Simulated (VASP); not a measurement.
# MgBeS3 (P-3m1) in VASP: notebook

Runs on MgBeS3. Level: PBE. Tasks: single point, relaxation of cell and atoms.

Program: VASP 6.6.1. These are calculated values, not measurements. Logs are shortened: lines on timing, memory, paths and dates and some standing lists are left out, and cuts for length are marked.

### Step 1. The cell of the first run

The structure is trigonal, space group P-3m1 (No. 164). Conventional cell: a = 3.738 Å, b = 3.738 Å, c = 15.043 Å, α = 90.00°, β = 90.00°, γ = 120.00°. Within 3.4 Å of Mg (site symmetry 3m) lie 6 S at 2.54 to 2.55 Å. Be (site symmetry 3m) has 4 S at 1.96 to 2.27 Å within 2.6 Å. S (site symmetry 3m) has 1 S at 2.07 Å and 3 Mg at 2.55 Å within 2.7 Å. Within 2.6 Å of S (site symmetry 3m) lie 1 Be at 1.96 Å and 3 Mg at 2.54 Å. S (site symmetry 3m) has 3 Be at 2.27 Å and 1 S at 2.28 Å within 3.0 Å.

### Step 2. Single point, PBE

Contents of INCAR:

```
SYSTEM = MgBeS3
ALGO = Normal ; EDIFF = 1E-6
ENCUT = 520 ; GGA = PE
ISIF = 2 ; ISMEAR = 0
LASPH = .TRUE. ; LCHARG = .FALSE.
LREAL = .FALSE. ; LWAVE = .FALSE.
NBANDS = 33 ; NELM = 60
PREC = Accurate ; SIGMA = 0.2
```

Contents of KPOINTS:

```
k-points
0
G
  5 5 1
  0 0 0
```

Contents of POSCAR:

```
MgBeS3
1.0
    3.7380052751      0.0000000000      0.0000000000
   -1.8690026375      3.2372075277      0.0000000000
    0.0000000000      0.0000000000     15.0433794636
Mg Be S
2 2 6
Direct
    0.3333333333      0.6666666667      0.8405723119
    0.6666666667      0.3333333333      0.1594276881
    0.3333333333      0.6666666667      0.3785359389
    0.6666666667      0.3333333333      0.6214640611
    0.0000000000      0.0000000000      0.0687205294
    0.0000000000      0.0000000000      0.9312794706
    0.3333333333      0.6666666667      0.2483475818
    0.6666666667      0.3333333333      0.7516524182
    0.0000000000      0.0000000000      0.4243053258
    0.0000000000      0.0000000000      0.5756946742
```

Potentials or basis: VASP PAW PBE potentials, release 64 (Mg, Be, S).

The run is started by

```console
cat potpaw_PBE.64/Mg/POTCAR potpaw_PBE.64/Be/POTCAR potpaw_PBE.64/S/POTCAR > POTCAR
mpirun -np 1 vasp_std > vasp.out
```

OUTCAR:

```text
SYSTEM = MgBeS3
   EDIFF = 1E-6
   ENCUT = 520
   GGA = PE
   ISIF = 2
   ISMEAR = 0
   LASPH = .TRUE.
   LREAL = .FALSE.
   NELM = 60
   PREC = Accurate

 ion  position               nearest neighbor table
   1  0.333  0.667  0.841-   8 2.54   8 2.54   8 2.54   6 2.55   6 2.55   6 2.55
   2  0.667  0.333  0.159-   7 2.54   7 2.54   7 2.54   5 2.55   5 2.55   5 2.55
   3  0.333  0.667  0.379-   7 1.96   9 2.27   9 2.27   9 2.27
   4  0.667  0.333  0.621-   8 1.96  10 2.27  10 2.27  10 2.27
   5  0.000  0.000  0.069-   6 2.07   2 2.55   2 2.55   2 2.55
   6  0.000  0.000  0.931-   5 2.07   1 2.55   1 2.55   1 2.55
   7  0.333  0.667  0.248-   3 1.96   2 2.54   2 2.54   2 2.54
   8  0.667  0.333  0.752-   4 1.96   1 2.54   1 2.54   1 2.54
   9  0.000  0.000  0.424-   3 2.27   3 2.27   3 2.27  10 2.28
  10  0.000  0.000  0.576-   4 2.27   4 2.27   4 2.27   9 2.28

  LATTYP: Found a hexagonal cell.
 ALAT       =     3.7380052751
 C/A-ratio  =     4.0244404051

  Lattice vectors:

 A1 = (   3.7380052751,   0.0000000000,   0.0000000000)
 A2 = (  -1.8690026375,   3.2372075277,   0.0000000000)
 A3 = (   0.0000000000,   0.0000000000,  15.0433794636)

Analysis of symmetry for initial positions (statically):
=====================================================================
 Subroutine PRICEL returns:
 Original cell was already a primitive cell.

 Routine SETGRP: Setting up the symmetry group for a
 hexagonal supercell.

 Subroutine GETGRP returns: Found 12 space group operations
 (whereof 12 operations were pure point group operations)
 out of a pool of 24 trial point group operations.

The static configuration has the point symmetry D_3d.

Analysis of symmetry for dynamics (positions and initial velocities):
=====================================================================
 Subroutine PRICEL returns:
 Original cell was already a primitive cell.

 Routine SETGRP: Setting up the symmetry group for a
 hexagonal supercell.

 Subroutine GETGRP returns: Found 12 space group operations
 (whereof 12 operations were pure point group operations)
 out of a pool of 24 trial point group operations.

The dynamic configuration has the point symmetry D_3d.

[... 96 lines left out ...]
   EDIFFG = 0.1E-04   stopping-criterion for IOM
   NSW    =      0    number of steps for IOM
   IBRION =     -1    ionic relax: 0-MD 1-quasi-New 2-CG
   NFREE  =      0    steps in history (QN), initial steepest desc. (CG)
   ISIF   =      2    stress and relaxation
   ISYM   =      2    0-nonsym 1-usesym 2-fastsym
   POTIM  = 0.5000    time-step for ionic-motion
   TEBEG  =    0.0;   TEEND  =   0.0 temperature during run
   PSTRESS=    0.0 pullay stress
   NELECT =      44.0000    total number of electrons
   NUPDOWN=      -1.0000    fix difference up-down
   EMIN   =  10.00;   EMAX   =-10.00  energy-range for DOS
   EFERMI =   0.00;   METHOD = LEGACY
   ISMEAR =     0;   SIGMA  =   0.20  broadening in eV -4-tet -1-fermi 0-gaus
   EFERMI_NEDOS =   21; number of points for ismear=-14 and -15
   IALGO  =     38    algorithm
   IMIX   =      4    mixing-type and parameters
     AMIX     =   0.40;   BMIX     =  1.00
     AMIX_MAG =   1.60;   BMIX_MAG =  1.00
  volume/ion in A,a.u.               =      18.20       122.84
  Fermi-wavevector in a.u.,A,eV,Ry     =   1.019781  1.927107 14.149436  1.039954
  Thomas-Fermi vector in A             =   2.153314
   LORBIT       =      0    0 simple, 1 ext, 2 COOP (PROOUT), +10 PAW based schemes
   GGA     = PE    functional components
   LHFCALC =     F    Hartree Fock is set to
   AEXX    =    0.0000 exact exchange contribution
   IVDW    =     0    specifies the selected vdW correction
   LEPSILON=     F    determine dielectric tensor
   LRPA    =     F    only Hartree local field effects (RPA)
 non-spin polarized calculation
 Gauss-broadening in eV      SIGMA  =   0.20
  energy-cutoff  :      520.00
  volume of cell :      182.04
 maximum number of plane-waves:      4915
 NGX is ok and might be reduce to    28
   NGX = 13   NGY = 13   NGZ = 55

 number of electron      44.0000004 magnetization

 Free energy of the ion-electron system (eV)
  ---------------------------------------------------
  ext. energy  EPLUGINS =         0.00000000
  ---------------------------------------------------
  free energy    TOTEN  =       -43.11284185 eV

  energy without entropy =      -43.05193618  energy(sigma->0) =      -43.08238901

 E-fermi :   4.4151     XC(G=0):  -9.2649

 val. band max:        4.4081722920   @ k =   0.0000   0.0000   0.0000
 cond. band min:       4.5077327130   @ k =   0.0000   0.0000   0.0000
 fundamental gap:      0.0995604210
 Fermi energy:         4.4151187977

 k-point     1 :       0.0000    0.0000    0.0000
  band No.  band energies     occupation
      1     -11.7112      2.00000
      2     -10.5796      2.00000
      3      -9.5087      2.00000
      4      -8.3786      2.00000
      5      -8.3120      2.00000
      6      -6.7730      2.00000
[... 169 lines left out ...]
     32      10.6603      0.00000
     33      10.9634      0.00000

------------------------ aborting loop because EDIFF is reached ----------------------------------------

  FORCE on cell =-STRESS in cart. coord.  units (eV):
  Direction    XX          YY          ZZ          XY          YZ          ZX
  --------------------------------------------------------------------------------------
  -------------------------------------------------------------------------------------
  Total       -0.0538994     -0.0538994     -0.5630123     -0.0000000      0.0000000      0.0000000
  in kB       -0.4743930     -0.4743930     -4.9553300     -0.0000000      0.0000000      0.0000000
  external PRESSURE =      -1.9680387 kB  Pullay stress =       0.0000000 kB

 VOLUME and BASIS-vectors are now :
 -----------------------------------------------------------------------------
  energy-cutoff  :      520.00
  volume of cell :      182.04
      direct lattice vectors                 reciprocal lattice vectors
     3.738005275  0.000000000  0.000000000     0.267522362  0.154454108  0.000000000
    -1.869002637  3.237207528  0.000000000     0.000000000  0.308908215  0.000000000
     0.000000000  0.000000000 15.043379464     0.000000000  0.000000000  0.066474425

 POSITION                                       TOTAL-FORCE (eV/Angst)
 -----------------------------------------------------------------------------------
     -0.00000      2.15814     12.64505         0.000000     -0.000000      0.045832
      1.86900      1.07907      2.39833        -0.000000      0.000000     -0.045832
     -0.00000      2.15814      5.69446         0.000000      0.000000     -0.023657
      1.86900      1.07907      9.34892        -0.000000      0.000000      0.023657
      0.00000      0.00000      1.03379         0.000000      0.000000     -0.088809
      0.00000      0.00000     14.00959         0.000000      0.000000      0.088809
     -0.00000      2.15814      3.73599        -0.000000     -0.000000      0.024770
      1.86900      1.07907     11.30739        -0.000000      0.000000     -0.024770
      0.00000      0.00000      6.38299         0.000000      0.000000      0.056982
      0.00000      0.00000      8.66039         0.000000     -0.000000     -0.056982
 -----------------------------------------------------------------------------------
    total drift:                               -0.000000     -0.000000     -0.000000

  FREE ENERGIE OF THE ION-ELECTRON SYSTEM (eV)
  ---------------------------------------------------
  free  energy   TOTEN  =       -43.1128418464 eV

  energy  without entropy=      -43.0519361804  energy(sigma->0) =      -43.08238901
```

stdout:

```text
POSCAR found type information on POSCAR MgBeS
 POSCAR found :  3 types and      10 ions
 scaLAPACK will be used
 LDA part: xc-table for (Slater+PW92), standard interpolation
 POSCAR, INCAR and KPOINTS ok, starting setup
 FFT: planning ... GRIDC
 FFT: planning ... GRID_SOFT
 FFT: planning ... GRID
 WAVECAR not read
 entering main loop
```

Run time: 24 s. Hardware: 1 thread of Intel Xeon 6975P-C (Granite Rapids), shared host; peak memory 0.27 GiB.

What came out:

```yaml
Free_energy: -43.1128 eV
Pressure: -0.2 GPa
Largest_force: 0.089 eV/Å
Band_gap_on_the_k_mesh: 0.10 eV, direct
```

Forces on the atoms (eV/Å):
```
Mg   0.000  0.000  0.046
Mg   0.000  0.000 -0.046
Be   0.000  0.000 -0.024
Be   0.000  0.000  0.024
S    0.000  0.000 -0.089
S    0.000  0.000  0.089
S    0.000  0.000  0.025
S    0.000  0.000 -0.025
S    0.000  0.000  0.057
S    0.000  0.000 -0.057
```

Stress tensor (GPa, compression positive):
```
-0.05  0.00  0.00
 0.00 -0.05  0.00
 0.00  0.00 -0.50
```

A k mesh can miss the band edges.

### Step 3. Single point, PBE

This run uses another cell than the first one, of 18.28 Å³/atom, 1.004 times its volume.

Contents of INCAR:

```
PREC = Accurate
ENCUT = 520
EDIFF = 1E-7
ISMEAR = 0
SIGMA = 0.2
LREAL = F
LASPH = T
NELM = 80
ALGO = Normal
ISIF = 2
LWAVE = F
LCHARG = F
GGA = PE
NBANDS = 33
```

Contents of KPOINTS:

```
regular mesh
0
Gamma
  6 6 2
```

Contents of POSCAR:

```
MgBeS3
1.0
    3.7607716987      0.0000000000      0.0000000000
   -1.8803858493      3.2569238289      0.0000000000
    0.0000000000      0.0000000000     14.9252470806
Mg Be S
2 2 6
Direct
    0.3333333333      0.6666666667      0.8436985655
    0.6666666667      0.3333333333      0.1563014345
    0.3333333333      0.6666666667      0.3784382917
    0.6666666667      0.3333333333      0.6215617083
    0.0000000000      0.0000000000      0.0697707022
    0.0000000000      1.0000000000      0.9302292978
    0.3333333333      0.6666666667      0.2488377897
    0.6666666667      0.3333333333      0.7511622103
    0.0000000000      0.0000000000      0.4259219893
    0.0000000000      1.0000000000      0.5740780107
```

Potentials or basis: VASP PAW PBE potentials, release 64 (Mg, Be, S).

The run is started by

```console
cat potpaw_PBE.64/Mg/POTCAR potpaw_PBE.64/Be/POTCAR potpaw_PBE.64/S/POTCAR > POTCAR
mpirun -np 1 vasp_std > vasp.out
```

It took 64 s on 1 thread of Intel Xeon 6975P-C (Granite Rapids), shared host; peak memory 0.31 GiB.

Results (log left out):

```
Free energy            : -43.1454 eV
Pressure               : -0.2 GPa
Largest force          : 0.152 eV/Å
Band gap on the k mesh : 0.27 eV, indirect (least direct gap 0.30 eV)
```

Forces in eV/Å, atoms in the order of the input:
```
Mg   0.000  0.000 -0.083
Mg   0.000  0.000  0.083
Be   0.000  0.000  0.027
Be   0.000  0.000 -0.027
S    0.000  0.000 -0.152
S    0.000  0.000  0.152
S    0.000  0.000 -0.077
S    0.000  0.000  0.077
S    0.000  0.000 -0.003
S    0.000  0.000  0.003
```

Stress tensor (GPa, compression positive):
```
-0.20  0.00  0.00
 0.00 -0.20  0.00
 0.00  0.00 -0.12
```

Levels at points of the mesh, in eV from the valence-band top:
```tsv
k point	band 18	band 19	band 20	band 21	band 22	band 23	band 24	band 25	band 26	band 27
(0.00, 0.00, 0.00)	-0.98	-0.97	-0.97	0.00	0.00	0.30	0.41	2.27	3.15	3.45
(0.50, 0.00, 0.00)	-2.92	-1.94	-1.68	-1.47	-0.37	0.27	1.16	2.01	3.08	3.92
(0.00, 0.00, 0.50)	-1.08	-0.87	-0.87	-0.01	-0.01	0.41	0.51	2.22	2.97	3.44
(0.50, 0.00, 0.50)	-2.92	-2.14	-1.82	-1.29	-0.42	0.42	1.10	2.33	2.72	3.77
```

A k mesh can miss the band edges.

(Continued in part 2 of 3.)
